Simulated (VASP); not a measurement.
# GaP (F-43m): a series in a change of volume, part 2 of 2

Wanted: the response of GaP to a change of volume, as a table, with a fit that predicts a row left out.

VASP 6.6.1, plane waves and PAW; the level of theory is named at each step.

So far: Set-up; Relax the crystal, LDA; Relax at fixed volume, LDA; Dielectric response, LDA.

**5. Band edges, TB-mBJ with spin-orbit coupling**

Short lines in KPOINTS_OPT sample the zone centre, for masses, and the other valleys.

Level: TB-mBJ, spin-orbit coupling; plane waves and PAW (Ga_d, P).

TB-mBJ has no energy functional, so the total energy, stress and pressure in this output mean nothing.

Contents of INCAR:

```
SYSTEM = GaP
PREC = Accurate
ENCUT = 450
EDIFF = 1E-06
NELM = 150
ISMEAR = 0
SIGMA = 0.02
LREAL = .FALSE.
ALGO = Normal
METAGGA = MBJ
LASPH = .TRUE.
LNONCOLLINEAR = .TRUE.
MAGMOM = 0 0 0 0 0 0
NBANDS = 28
GGA_COMPAT = .FALSE.
LSORBIT = .TRUE.
LWAVE = .FALSE.
LCHARG = .FALSE.
KPAR = 4
```

Contents of POSCAR:

```
GaP
1.0
    0.0000000000      2.7228396286      2.7228396286
    2.7228396286      0.0000000000      2.7228396286
    2.7228396286      2.7228396286      0.0000000000
Ga P
1 1
Direct
    0.0000000000      0.0000000000      0.0000000000
    0.2500000000      0.2500000000      0.2500000000
```

Contents of KPOINTS:

```
Automatic mesh
0
Gamma
8 8 8
0 0 0
```

Contents of KPOINTS_OPT:

```
Line mode
6
Line-mode
Reciprocal
  0.00000000   0.00000000   0.00000000
  0.02166767   0.02166767   0.00000000

  0.00000000   0.00000000   0.00000000
  0.00000000  -0.02166767  -0.02166767

  0.31000000   0.31000000   0.00000000
  0.50000000   0.50000000   0.00000000

  0.00000000   0.31000000   0.31000000
  0.00000000   0.50000000   0.50000000

  0.45000000   0.45000000   0.45000000
  0.50000000   0.50000000   0.50000000

  0.45000000   0.00000000   0.00000000
  0.50000000   0.00000000   0.00000000

  0.42500000   0.42500000   0.00000000
  0.42500000   0.44666767   0.02166767

  0.50000000   0.50000000   0.50000000
  0.48467864   0.51532136   0.50000000
```

PAW data sets: Ga_d and P (LDA family, release 64).

Started as:

```
mpirun -np 4 vasp_ncl
```

The program printed:

```text
[banner, memory and clock lines left out]
running    4 mpi-ranks, on    1 nodes
[...]
|                                                                             |
|               ----> ADVICE to this user running VASP <----                  |
|                                                                             |
|     You enforced a specific xc type in the INCAR file but a different       |
|     [... a line on the potential file left out ...]
|     I HOPE YOU KNOW WHAT YOU ARE DOING!                                     |
|                                                                             |

 LDA part: xc-table for (None), standard interpolation
 POSCAR, INCAR and KPOINTS ok, starting setup
[...]
entering main loop
       N       E                     dE             d eps       ncg     rms          rms(c)
DAV:   1     0.941010303244E+02    0.94101E+02   -0.78301E+03  2548   0.171E+03
DAV:   2    -0.161751298920E+02   -0.11028E+03   -0.10470E+03  2580   0.395E+02
[...]
DAV:  42    -0.282039687953E+02    0.34773E-06    0.57329E-13  1304   0.887E-06
   1 F= -.28203969E+02 E0= -.28203969E+02  d E =-.269179E-23  mag=     0.0000     0.0000     0.0000
 Start KPOINTS_OPT (optional k-point list driver)
k-point batch [1-43\48]
       N       E                     dE             ncg
DAV:   1     0.128808517012E+04   -0.14633E+05     2564
DAV:   2    -0.358558283965E+04   -0.48737E+04     2492
DAV:   3    -0.421972249811E+04   -0.63414E+03     2960
[... 3 lines left out ...]
DAV:   7    -0.423966466621E+04   -0.23205E-03     3132
DAV:   8    -0.423966466983E+04   -0.36124E-05     2336
DAV:   9    -0.423966467011E+04   -0.28022E-06     1968
k-point batch [44-48\48]
       N       E                     dE             ncg
[... 3 lines left out ...]
DAV:   4     0.156720231097E+05   -0.22017E+01      328
DAV:   5     0.156719751247E+05   -0.47985E-01      356
DAV:   6     0.156719733732E+05   -0.17516E-02      368
DAV:   7     0.156719733233E+05   -0.49815E-04      384
DAV:   8     0.156719733231E+05   -0.23712E-06      264
```

Elapsed: 88 s, on 4 MPI ranks of Intel Xeon 6975P-C (Granite Rapids), shared host; peak memory 1.3 GiB; 5.8 min of CPU time.

Parts of OUTCAR (step 5):

```text
  Total      -93.6545385    -93.6545385    -93.6545385      0.0000000      0.0000000     -0.0000000
  in kB    -3716.5777859  -3716.5777859  -3716.5777859      0.0000000      0.0000000     -0.0000000
  external PRESSURE =   -3716.5777859 kB  Pullay stress =       0.0000000 kB

 POSITION                                       TOTAL-FORCE (eV/Angst)
 -----------------------------------------------------------------------------------
      0.00000      0.00000      0.00000        -0.000000     -0.000000     -0.000000
      1.36142      1.36142      1.36142         0.000000      0.000000      0.000000
 -----------------------------------------------------------------------------------
    total drift:                                0.000001      0.000001      0.000001

  FREE ENERGIE OF THE ION-ELECTRON SYSTEM (eV)
  ---------------------------------------------------
  free  energy   TOTEN  =       -28.2039687953 eV

  energy  without entropy=      -28.2039687953  energy(sigma->0) =      -28.20396880

[... 1 part as in an earlier step ...]

[... 2 further parts left out ...]
[key lines of the parts left out:]
E-fermi :   4.7790
```

**6. Band edges, r2SCAN**

Short lines in KPOINTS_OPT sample the zone centre, for masses, and the other valleys.

Level: r2SCAN; plane waves and PAW (Ga_d, P).

Contents of INCAR:

```
SYSTEM = GaP
PREC = Accurate
ENCUT = 450
EDIFF = 1E-06
NELM = 100
ISMEAR = 0
SIGMA = 0.02
LREAL = .FALSE.
ALGO = Normal
METAGGA = R2SCAN
LASPH = .TRUE.
NBANDS = 14
LWAVE = .FALSE.
LCHARG = .FALSE.
KPAR = 4
```

POSCAR is that of step 5.

KPOINTS is that of step 5.

KPOINTS_OPT is that of step 5.

Started as:

```
mpirun -np 4 vasp_std
```

The program printed:

```text
[banner, memory and clock lines left out]
running    4 mpi-ranks, on    1 nodes
[...]
[... a notice as in an earlier step ...]

 LDA part: xc-table for (None), standard interpolation
 POSCAR, INCAR and KPOINTS ok, starting setup
[...]
entering main loop
       N       E                     dE             d eps       ncg     rms          rms(c)
DAV:   1    -0.970524167645E+02   -0.97052E+02   -0.88539E+03   844   0.170E+03
DAV:   2    -0.176554751918E+03   -0.79502E+02   -0.76509E+02   908   0.310E+02
DAV:   3    -0.182267431187E+03   -0.57127E+01   -0.56921E+01   992   0.702E+01
DAV:   4    -0.182352968067E+03   -0.85537E-01   -0.85508E-01  1002   0.940E+00
[...]
DAV:  11    -0.180091758438E+03    0.27433E-05   -0.16186E-05  1018   0.366E-02    0.494E-03
DAV:  12    -0.180091755451E+03    0.29865E-05   -0.15441E-06   774   0.114E-02    0.243E-03
DAV:  13    -0.180091756028E+03   -0.57731E-06   -0.29134E-07   562   0.881E-03
   1 F= -.18009176E+03 E0= -.18009176E+03  d E =-.557153E-23
 Start KPOINTS_OPT (optional k-point list driver)
[... 15 lines left out ...]
DAV:   4     0.334993111216E+04   -0.17917E+01      700
DAV:   5     0.334989651158E+04   -0.34601E-01      722
DAV:   6     0.334989509557E+04   -0.14160E-02      810
DAV:   7     0.334989507246E+04   -0.23102E-04      754
DAV:   8     0.334989507225E+04   -0.21771E-06      572
```

Wall time 16 s (4 MPI ranks); peak memory 0.63 GiB.

OUTCAR, selected parts (step 6):

```text
  Total       -0.0126747     -0.0126747     -0.0126747     -0.0000000      0.0000000     -0.0000000
  in kB       -0.5029819     -0.5029819     -0.5029819     -0.0000000      0.0000000     -0.0000000
  external PRESSURE =      -0.5029819 kB  Pullay stress =       0.0000000 kB

 POSITION                                       TOTAL-FORCE (eV/Angst)
 -----------------------------------------------------------------------------------
      0.00000      0.00000      0.00000         0.000000      0.000000     -0.000000
      1.36142      1.36142      1.36142        -0.000000     -0.000000      0.000000
 -----------------------------------------------------------------------------------
    total drift:                               -0.000003     -0.000003     -0.000003

  FREE ENERGIE OF THE ION-ELECTRON SYSTEM (eV)
  ---------------------------------------------------
  free  energy   TOTEN  =      -180.0917560284 eV

  energy  without entropy=     -180.0917560284  energy(sigma->0) =     -180.09175603

[... 1 part as in an earlier step ...]

[... 2 further parts left out ...]
[key lines of the parts left out:]
E-fermi :   4.6969
```

Numbers from this step:

| Item | Value |
| --- | --- |
| energy(sigma→0) of the program | -180.0918 eV |
| stress, compression positive | xx, yy, zz -0.05, -0.05, -0.05 GPa |

The run ends at a pressure of -0.05 GPa.

**7. Band edges, HSE06**

Short lines in KPOINTS_OPT sample the zone centre, for masses, and the other valleys.

Level: HSE06; plane waves and PAW (Ga_d, P).

Changes to INCAR since step 6:

```diff
@@ -9,5 +9,9 @@
 ALGO = Normal
-METAGGA = R2SCAN
+LHFCALC = .TRUE.
+AEXX = 0.25
+GGA = PE
+HFSCREEN = 0.2
 LASPH = .TRUE.
 NBANDS = 14
+PRECFOCK = Fast
 LWAVE = .FALSE.
```

POSCAR is that of step 6.

Contents of KPOINTS:

```
Automatic mesh
0
Gamma
5 5 5
0 0 0
```

KPOINTS_OPT is that of step 6.

Started as:

```
mpirun -np 4 vasp_std
```

The program printed:

```text
[banner, memory and clock lines left out]
running    4 mpi-ranks, on    1 nodes
[...]
[... a notice as in an earlier step ...]

 LDA part: xc-table for (Slater+PW92), standard interpolation
 found WAVECAR, reading the header
 POSCAR, INCAR and KPOINTS ok, starting setup
[...]
reading WAVECAR
 the WAVECAR file was read successfully
 initial charge from wavefunction
 entering main loop
       N       E                     dE             d eps       ncg     rms          rms(c)
DAV:   1    -0.108244554973E+02   -0.10824E+02   -0.12887E+00   412   0.227E+01    0.322E+00
DAV:   2    -0.108153550324E+02    0.91005E-02   -0.70784E-02   390   0.455E+00    0.220E+00
DAV:   3    -0.108105256678E+02    0.48294E-02   -0.10023E-02   364   0.186E+00    0.128E+00
DAV:   4    -0.108096433653E+02    0.88230E-03   -0.20086E-03   348   0.525E-01    0.726E-01
[...]
DAV:   8    -0.108093861508E+02    0.74321E-05   -0.32905E-06   334   0.142E-02    0.686E-02
DAV:   9    -0.108093836266E+02    0.25242E-05   -0.10978E-06   236   0.768E-03    0.370E-02
DAV:  10    -0.108093828122E+02    0.81439E-06   -0.49693E-07   188   0.561E-03
   1 F= -.10809383E+02 E0= -.10809383E+02  d E =-.186662E-27
 Start KPOINTS_OPT (optional k-point list driver)
k-point batch [1-10\48]
       N       E                     dE             ncg
DAV:   1    -0.409066295000E+02   -0.29576E+03      280
DAV:   2    -0.109589383366E+04   -0.10550E+04      280
DAV:   3    -0.120680134989E+04   -0.11091E+03      334
[... 3 lines left out ...]
DAV:   7    -0.121348676701E+04   -0.49510E-04      332
DAV:   8    -0.121348676808E+04   -0.10635E-05      276
DAV:   9    -0.121348676817E+04   -0.93634E-07      260
[...]
k-point batch [41-48\48]
       N       E                     dE             ncg
DAV:   1     0.983913499214E+03   -0.47323E+04      224
DAV:   2     0.185147242329E+03   -0.79877E+03      242
DAV:   3     0.122434649791E+03   -0.62713E+02      266
DAV:   4     0.120798792557E+03   -0.16359E+01      330
DAV:   5     0.120770604767E+03   -0.28188E-01      320
DAV:   6     0.120769339809E+03   -0.12650E-02      376
DAV:   7     0.120769318401E+03   -0.21408E-04      312
DAV:   8     0.120769318229E+03   -0.17197E-06      238
```

Wall time 2.5 min (4 MPI ranks); peak memory 1 GiB; 9.7 min of CPU time.

From OUTCAR (step 7):

```text
 POSITION                                       TOTAL-FORCE (eV/Angst)
 -----------------------------------------------------------------------------------
      0.00000      0.00000      0.00000        -0.000000     -0.000000     -0.000000
      1.36142      1.36142      1.36142         0.000000      0.000000      0.000000
 -----------------------------------------------------------------------------------
    total drift:                                0.000060      0.000033      0.000029

  FREE ENERGIE OF THE ION-ELECTRON SYSTEM (eV)
  ---------------------------------------------------
  free  energy   TOTEN  =       -10.8093828122 eV

  energy  without entropy=      -10.8093828122  energy(sigma->0) =      -10.80938281

[... 1 part as in an earlier step ...]

[... 2 further parts left out ...]
[key lines of the parts left out:]
E-fermi :   4.4607
```

This run gave:

```
energy(sigma→0) of the program : -10.8094 eV
```

**8. All members**

Hybrid runs start from orbitals of a short LDA run, not shown.

Runs beyond LDA use the data sets made with LDA; this shifts their levels slightly, and their total energies have another zero (at TB-mBJ, which has no energy functional, they mean nothing).

The other members went through these steps as far as the tables show, with the same cutoff and, step by step, the same mesh (but for the dielectric runs, see below); 50 runs are not shown. The session took 4.5 core hours (wall time by ranks) on a shared machine.

The dielectric columns come from linear-response runs at LDA, run where the gap exceeds a picked 1.2 eV, on meshes that differ between rows: 11×11×11 at 0.94, 0.955, 0.97, 0.985, 1, 1.01; 10×10×10 at 1.03, 1.04, 1.06. A change between rows on different meshes is not the strain's alone.

| volume over the relaxed volume | volume (Å³/atom) | pressure (GPa) | energy above the unstrained row (meV/atom) | gap on the mesh, LDA (eV) | ε∞ (mean) | static ε (mean) | largest Born charge, mean of the diagonal (e) | lowest optical mode (cm⁻¹) | highest mode without LO–TO splitting (cm⁻¹) |
| --- | --- | --- | --- | --- | --- | --- | --- | --- | --- |
| 0.940 | 18.423 | 6.381 | 22.848 | 1.286 | 10.354 | 11.921 | 1.969 | 392.663 | 392.663 |
| 0.955 | 18.717 | 4.585 | 12.621 | 1.317 | 10.438 | 12.083 | 1.995 | 385.245 | 385.245 |
| 0.970 | 19.011 | 2.928 | 5.575 | 1.347 | 10.533 | 12.257 | 2.020 | 378.120 | 378.120 |
| 0.985 | 19.305 | 1.401 | 1.445 | 1.375 | 10.640 | 12.446 | 2.046 | 371.145 | 371.145 |
| 1 | 19.599 | -0.006 | 0.000 | 1.402 | 10.760 | 12.647 | 2.070 | 364.648 | 364.648 |
| 1.015 | 19.893 | -1.306 | 1.060 | 1.427 | 10.895 | 12.866 | 2.095 | 358.248 | 358.248 |
| 1.030 | 20.187 | -2.504 | 4.401 | 1.450 | 11.194 | 13.269 | 2.128 | 351.979 | 351.979 |
| 1.045 | 20.481 | -3.607 | 9.863 | 1.473 | 11.380 | 13.548 | 2.152 | 345.819 | 345.819 |
| 1.060 | 20.775 | -4.620 | 17.257 | 1.424 | 11.593 | 13.862 | 2.177 | 339.612 | 339.612 |

A cubic of the pressure in ln(V/V₀) through all rows has the slope −B at V₀: B = 90 GPa, and its curvature gives B′ = 4.4.

Band edges at TB-mBJ with spin-orbit coupling, counted from the valence-band top at Γ, spin-orbit pairs averaged:

| volume over the relaxed volume | gap (eV) | conduction band at Γ (eV) | Δ or X valley along z (eV) | lowest conduction level at L, [111] (eV) | second valence level below the top (eV) | third valence level below the top (eV) |
| --- | --- | --- | --- | --- | --- | --- |
| 0.940 | 2.153 | 3.703 | 2.149 | 2.831 | 0.000 | 0.081 |
| 0.955 | 2.191 | 3.571 | 2.187 | 2.787 | 0.000 | 0.081 |
| 0.970 | 2.226 | 3.442 | 2.223 | 2.743 | 0.000 | 0.080 |
| 0.985 | 2.259 | 3.314 | 2.257 | 2.699 | 0.000 | 0.079 |
| 1 | 2.289 | 3.188 | 2.288 | 2.655 | 0.000 | 0.079 |
| 1.015 | 2.319 | 3.064 | 2.318 | 2.612 | 0.000 | 0.078 |
| 1.030 | 2.347 | 2.943 | 2.346 | 2.569 | 0.000 | 0.078 |
| 1.045 | 2.373 | 2.824 | 2.373 | 2.526 | 0.000 | 0.077 |
| 1.060 | 2.398 | 2.707 | 2.398 | 2.484 | 0.000 | 0.077 |

Conduction masses, in electron masses (the axis is [001]):

| volume over the relaxed volume | conduction mass at Γ, along the strain axis or the normal of the plane | L [111] mass, longitudinal | L [111] mass, transverse along [1-10] |
| --- | --- | --- | --- |
| 0.940 | 0.203 | 1.860 | 0.170 |
| 0.955 | 0.198 | 1.840 | 0.169 |
| 0.970 | 0.194 | 1.840 | 0.169 |
| 0.985 | 0.188 | 1.808 | 0.168 |
| 1 | 0.184 | 1.811 | 0.169 |
| 1.015 | 0.178 | 1.799 | 0.168 |
| 1.030 | 0.173 | 1.785 | 0.167 |
| 1.045 | 0.168 | 1.782 | 0.167 |
| 1.060 | 0.164 | 1.782 | 0.167 |

Band edges at r2SCAN, counted from the valence-band top at Γ:

| volume over the relaxed volume | gap (eV) | conduction band at Γ (eV) | Δ or X valley along z (eV) | lowest conduction level at L, [111] (eV) | second valence level below the top (eV) | third valence level below the top (eV) |
| --- | --- | --- | --- | --- | --- | --- |
| 0.940 | 1.664 | 3.184 | 1.662 | 2.338 | 0.000 | 0.000 |
| 0.955 | 1.698 | 3.041 | 1.697 | 2.288 | 0.000 | 0.000 |
| 0.970 | 1.730 | 2.900 | 1.729 | 2.238 | 0.000 | 0.000 |
| 0.985 | 1.761 | 2.762 | 1.760 | 2.188 | 0.000 | 0.000 |
| 1 | 1.790 | 2.627 | 1.789 | 2.140 | 0.000 | 0.000 |
| 1.015 | 1.817 | 2.494 | 1.817 | 2.091 | 0.000 | 0.000 |
| 1.030 | 1.843 | 2.364 | 1.843 | 2.044 | 0.000 | 0.000 |
| 1.045 | 1.867 | 2.237 | 1.867 | 1.997 | 0.000 | 0.000 |
| 1.060 | 1.889 | 2.112 | 1.889 | 1.950 | 0.000 | 0.000 |

Conduction masses, in electron masses (the axis is [001]):

| volume over the relaxed volume | conduction mass at Γ, along the strain axis or the normal of the plane | L [111] mass, longitudinal | L [111] mass, transverse along [1-10] |
| --- | --- | --- | --- |
| 0.940 | 0.168 | 1.824 | 0.145 |
| 0.955 | 0.160 | 1.820 | 0.144 |
| 0.970 | 0.155 | 1.802 | 0.143 |
| 0.985 | 0.149 | 1.789 | 0.142 |
| 1 | 0.144 | 1.763 | 0.141 |
| 1.015 | 0.138 | 1.767 | 0.140 |
| 1.030 | 0.131 | 1.755 | 0.140 |
| 1.045 | 0.126 | 1.756 | 0.139 |
| 1.060 | 0.121 | 1.751 | 0.138 |

Band edges at HSE06, counted from the valence-band top at Γ, with one row partly withheld:

| volume over the relaxed volume | gap (eV) | conduction band at Γ (eV) | Δ or X valley along z (eV) | lowest conduction level at L, [111] (eV) | second valence level below the top (eV) | third valence level below the top (eV) |
| --- | --- | --- | --- | --- | --- | --- |
| 0.940 | 2.089 | 3.682 | 2.089 | 2.849 | 0.000 | 0.000 |
| 0.955 | 2.126 | 3.536 | 2.125 | 2.796 | 0.000 | 0.000 |
| 0.970 | 2.161 | 3.392 | 2.159 | 2.742 | 0.000 | 0.000 |
| 0.985 | ? | 3.250 | ? | 2.689 | 0.000 | 0.000 |
| 1 | 2.221 | 3.111 | 2.217 | 2.637 | 0.000 | 0.000 |
| 1.015 | 2.249 | 2.974 | 2.245 | 2.585 | 0.000 | 0.000 |
| 1.030 | 2.275 | 2.840 | 2.272 | 2.534 | 0.000 | 0.000 |
| 1.045 | 2.299 | 2.708 | 2.297 | 2.483 | 0.000 | 0.000 |
| 1.060 | 2.321 | 2.579 | 2.320 | 2.433 | 0.000 | 0.000 |

Conduction masses, in electron masses (the axis is [001]):

| volume over the relaxed volume | conduction mass at Γ, along the strain axis or the normal of the plane | L [111] mass, longitudinal | L [111] mass, transverse along [1-10] |
| --- | --- | --- | --- |
| 0.940 | 0.164 | 1.778 | 0.145 |
| 0.955 | 0.159 | 1.767 | 0.144 |
| 0.970 | 0.154 | 1.710 | 0.143 |
| 0.985 | 0.149 | 1.724 | 0.142 |
| 1 | 0.144 | 1.706 | 0.142 |
| 1.015 | 0.139 | 1.671 | 0.140 |
| 1.030 | 0.134 | 1.671 | 0.140 |
| 1.045 | 0.129 | 1.674 | 0.139 |
| 1.060 | 0.125 | 1.671 | 0.139 |

**9. Fit and prediction**

The quantity to fit is the Δ or X valley above the valence top at HSE06: 2.089, 2.125, 2.159, 2.217, 2.245, 2.272, 2.297, 2.320 eV in the rows shown.

Fitting a parabola to the 8 known rows (u: logarithm of the volume ratio) gives E = − 2.678 u² + 1.902 u + 2.218 in eV; the residuals are 9.3e-4 eV r.m.s.

For the withheld row, u = -0.01511, the fit gives 2.1887 eV.

**10. Checking the prediction**

The calculation gives 2.1868 eV, so the prediction is 0.0019 eV too high, more than twice the residual of the fit.

**11. Outcome**

* bulk modulus: 90 GPa
* gap of the unstrained cell, TB-mBJ with spin-orbit coupling: 2.29 eV
* gap of the unstrained cell, r2SCAN: 1.79 eV
* gap of the unstrained cell, HSE06: 2.22 eV
* dE/d ln V of the Δ or X valley above the valence top, HSE06: 1.90 eV
* error of the predicted row: 1.9 meV

In words: At TB-mBJ with spin-orbit coupling the lowest conduction valley is Δ or X throughout, and the gap runs between 2.15 and 2.40 eV. At r2SCAN the lowest conduction valley is Δ or X throughout, and the gap runs between 1.66 and 1.89 eV. At HSE06 the lowest conduction valley is Δ or X throughout, and the gap runs between 2.09 and 2.32 eV. Hole masses are left out throughout, since the top bands are degenerate or cross in many series; of conduction masses, those of the Γ, L and (for Si and Ge under (001) strain) Δ valleys are kept where they change by under an eighth between rows. TB-mBJ is a potential fitted for gaps; it has no energy functional, so its total energies and forces mean nothing, and its bands tend to come out too narrow. r2SCAN opens gaps somewhat over GGA but leaves them below measured values as a rule. HSE06 ran on a coarser mesh than the semilocal levels. Spin-orbit coupling is left out at r2SCAN and HSE06, so the valence splittings there lack it. Δ or X levels are the lowest on their line, refined by a parabola unless they lie at X; the gap is read from all points sampled and can differ from the lowest valley by some meV, or by tens of meV where strain moves the valence top off Γ. Temperature, zero-point motion and excitons are left out.

**Rerun: too coarse a k mesh for the dielectric tensor**

The input and log of the main run discussed here aren't shown above.

The dielectric tensor of the phonon run of GaP at LDA with 20.77 Å³ of cell an atom comes from a 10×10×10 mesh. It converges far more slowly with the k mesh than the energy does, because the transitions with the least energy weigh most and often lie in a small part of the zone. VASP doesn't warn of that, so only denser meshes can show it.

The rerun has a denser mesh (without the modes, to save time). Changes to INCAR:

```diff
-IBRION = 8
-NSW = 1
```

KPOINTS:

```
Automatic mesh
0
Gamma
20 20 20
0 0 0
```

The runs of the test:

| run | k mesh | ε∞ xx | Born charge xx of the first Ga (e) | wall time |
| --- | --- | --- | --- | --- |
| first run | 10×10×10 | 11.593 | 2.177 | 99 s |
| the same again | 10×10×10 | 11.593 | 2.177 | 2.1 min |
| test | 15×15×15 | 11.153 | 2.157 | 3.5 min |
| rerun | 20×20×20 | 11.107 | 2.156 | 7.1 min |

The last step of the series changes these results by at most 0.047 in ε∞ and 0.002 e, which is about how well the rerun is converged in this setting. The first run was on 4 MPI ranks of Intel Xeon 6975P-C (Granite Rapids), shared host. The new runs used another build of VASP 6.6.1, on 4 MPI ranks of AMD EPYC (Zen 4) in a virtual machine, shared host.

The same test was made on these other runs of the study:

| run | quantity | first | rerun | wall time, on various hosts |
| --- | --- | --- | --- | --- |
| LDA phonon run, 10×10×10 mesh, first cell vector 3.851 Å, rerun on 20×20×20 | ε∞ xx | 11.194 | 10.816 | 1.8 min (4 ranks) → 8.3 min (4 ranks) |
|  | Born charge xx of the first Ga (e) | 2.128 | 2.109 |  |
| LDA phonon run, 10×10×10 mesh, first cell vector 3.869 Å, rerun on 20×20×20 | ε∞ xx | 11.380 | 10.955 | 1.8 min (4 ranks) → 7.6 min (4 ranks) |
|  | Born charge xx of the first Ga (e) | 2.152 | 2.133 |  |

ε∞ xx goes from 11.593 to 11.107 (-4.2 %). The new values replace the first ones. Whatever else rests on the first run is still printed as it gave it, and may be off too.

[Lines on the potential files, build, host, timing and source positions are cut from VASP's logs without a mark.]

[Logs are printed without paths, hosts, clocks, repeated set-up lines and the standing remarks that a program may print on its own settings, such as how far it seeks lower states.]

[Hosts, paths, dates, database ids (printed as entryN), source tags and the programs' standing remarks are cut or masked in the printed files.]

[In band tables of VASP the shares of atoms and orbitals are scaled to a sum of 1 inside the atoms' spheres.]
